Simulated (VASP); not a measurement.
Set up this calculation in VASP 6.6.1, as the native input.

```
Task                   : relaxation of cell and atoms
Functional             : PBE
Potentials or basis    : VASP PAW PBE potentials, release 64 (Si, Ge_d)
Cutoff                 : 600 eV
k mesh                 : 6 × 6 × 2
Occupations            : gaussian, width 0.1 eV
Spin                   : no spin polarisation
Dipole correction      : no
Further INCAR settings : ALGO = Normal; EDIFF = 1e-06; IBRION = 2; EDIFFG = -0.04; NSW = 90; ISIF = 3
```

The structure of Si2Ge3 lies in POSCAR:

```
Si2Ge3
1.0
    2.7893261400      0.0000000000      0.0000000000
   -1.3946630700      2.4156272900      0.0000000000
    0.0000000000      0.0000000000     13.0966969500
Si Ge
2 3
Direct
    0.0000000000      0.0000000000      0.6000000000
    0.0000000000      0.0000000000      0.4000000000
    0.0000000000      0.0000000000      0.8000000000
    0.0000000000      0.0000000000      0.0000000000
    0.0000000000      0.0000000000      0.2000000000
```

One way to write it, as run:

INCAR

```
SYSTEM = Si2Ge3
PREC = Accurate
ENCUT = 600
EDIFF = 1E-6
ISMEAR = 0
SIGMA = 0.1
LREAL = .FALSE.
LASPH = .TRUE.
NELM = 60
ALGO = Normal
ISIF = 3
LWAVE = .FALSE.
LCHARG = .FALSE.
GGA = PE
IBRION = 2
NSW = 90
EDIFFG = -0.04
```

KPOINTS

```
Automatic mesh
0
G
  6 6 2
  0 0 0
```

Potentials or basis: VASP PAW PBE potentials, release 64 (Si, Ge_d).

Command:

```sh
$ cat potpaw_PBE.64/Si/POTCAR potpaw_PBE.64/Ge_d/POTCAR > POTCAR
$ mpirun -np 1 vasp_std > vasp.out
```

Results of the run:

The relaxed volume is 18.05 Å³/atom and the relaxed cell is a = 2.757 Å, b = 2.757 Å, c = 13.708 Å, α = 90.00°, β = 90.00°, γ = 120.00°. The space group after relaxing (to 0.1 Å) is P6/mmm (No. 191), the energy gained by relaxing is 36.2 meV/atom and the ionic steps are 10. The pressure after relaxing is 0.0 GPa. The largest force after relaxing is 0.004 eV/Å.

Caveat: the k points lie up to 0.44 Å⁻¹ apart in the final cell; the highest band isn't always empty, so the run may have too few bands.

It took 7.8 min on 1 thread of Intel Xeon 8259CL (shared host), peak memory 0.26 GiB.

Follow-up:

There is a warning in the output of the VASP run above:

```
Your highest band is occupied at some k-points! Unless you are
performing a calculation for an insulator or semiconductor, without
unoccupied bands, you have included TOO FEW BANDS!! Please increase
the parameter NBANDS in file INCAR to ensure that the highest band
is unoccupied at all k-points. It is always recommended to include
a few unoccupied bands to accelerate the convergence of
molecular-dynamics runs (even for insulators or semiconductors),
since the presence of unoccupied bands improves wavefunction
prediction and helps to suppress 'band-crossings'.
```

With 30 bands the highest one wasn't always empty. A run without an empty band can't tell whether further states should be occupied, and if they should, its results are off.

So the calculation was run again with this line in the INCAR, and nothing else changed:

```
NBANDS = 42
```

The warning no longer appears.

|  | first run | second run |
| --- | --- | --- |
| energy per atom, σ → 0 (eV) | -4.5712 | -4.5782 |
| relaxed volume per atom (Å³) | 18.05 | 17.96 |
| relaxed length of the first cell vector (Å) | 2.757 | 2.760 |
| relaxed length of the third cell vector (Å) | 13.708 | 13.609 |

With the change the energy per atom falls by 0.0070 eV. As far as this setting goes, the second run's values are the better ones. But the second run ends far from its input cell, whose plane waves it kept, so it should be relaxed again from there. The other settings and the input cell are as before, and weren't tested.

Both runs used VASP 6.6.1, the later one in a build with local bug fixes that don't change this comparison. The second took 264 s on one core of an Intel Xeon 6975P-C, on a shared host.
